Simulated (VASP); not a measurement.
LiTlS2, 4 atoms in the cell. The structure is tetragonal, space group P-4m2 (No. 115). The conventional cell has a = 4.067 Å, b = 4.067 Å, c = 5.719 Å, α = 90.00°, β = 90.00°, γ = 90.00°. Within 3.2 Å of Li (site symmetry -4m2) lie 4 S at 2.42 Å. Within 3.2 Å of S (site symmetry 2mm) lie 2 Li at 2.42 Å and 2 Tl at 2.55 Å. Within 3.4 Å of Tl (site symmetry -4m2) lie 4 S at 2.55 Å. 

- Program: VASP 6.6.1
- Task: G0W0 quasiparticle levels
- Functional: r2SCAN
- Potentials or basis: VASP PAW PBE potentials, release 64 (Li_GW, S_GW, Tl_d_GW)
- Cutoff: 500 eV
- k mesh: 4 × 4 × 2
- Occupations: gaussian, width 0.01 eV
- Spin: no spin polarisation
- Dipole correction: no
- GW scheme: G0W0
- GW iterations: 1
- Cutoff of the response function: 140
- Frequency points: 48
- Empty bands: 355
- Further INCAR settings: ALGO = EVGW0; EDIFF = 1e-08; NBANDS = 369

Potentials or basis: VASP PAW PBE potentials, release 64 (Li_GW, S_GW, Tl_d_GW).

The run is started by

```sh
$ cat potpaw_PBE.64/Li_GW/POTCAR potpaw_PBE.64/S_GW/POTCAR potpaw_PBE.64/Tl_d_GW/POTCAR > POTCAR
$ cp INCAR.step1 INCAR
$ mpirun -np 1 vasp_std > vasp.out
$ cp INCAR.step2 INCAR
$ mpirun -np 1 vasp_std > vasp.out
$ cp INCAR.step3 INCAR
$ mpirun -np 1 vasp_std > vasp.out
```

Hardware: 1 thread of Intel Xeon 8259CL, with other jobs on the host.

Task: How long does it take, and how much memory?

Result: Run time: 62 min on 1 thread of Intel Xeon 8259CL, with other jobs on the host, peak memory 1.8 GiB. Counts: k points 12.

Follow-up:

The output of the VASP run above holds a warning:

```
Automatic setting of frequency mesh for GW failed. Frequency mesh
properly not suitable for determining QP energies. Consider
increasing number of kpoints.
```

The frequency grid, with NOMEGA = 48 and OMEGAMAX left to VASP, is too coarse for a Kohn–Sham gap of 1.20 eV. The warning speaks of k-points, but it appears when OMEGAMAX/NOMEGA is more than about half the Kohn–Sham gap, and a denser frequency grid ends it on the same k mesh.

The run was repeated with these lines in the INCAR, all else as before:

```
NOMEGA = 96
OMEGAMAX = 30
```

The warning no longer appears. A third run, with NOMEGA = 192, tests whether that is enough.

|  | first run | second run | third run |
| --- | --- | --- | --- |
| quasiparticle gap (eV) | 2.65 | 1.97 | 1.94 |

The coarse grid made the gap 0.68 eV wider than the second run's. Refining further moves it by only 0.03 eV, so about 1.94 eV is the value to keep from these settings. The k mesh, the bands and the response cutoff are unchanged, so this says nothing about their convergence.

All runs used VASP 6.6.1, the later ones in a build with local bug fixes that don't change this comparison. The second took 28 min on one core of an Intel Xeon 6975P-C, on a shared host.
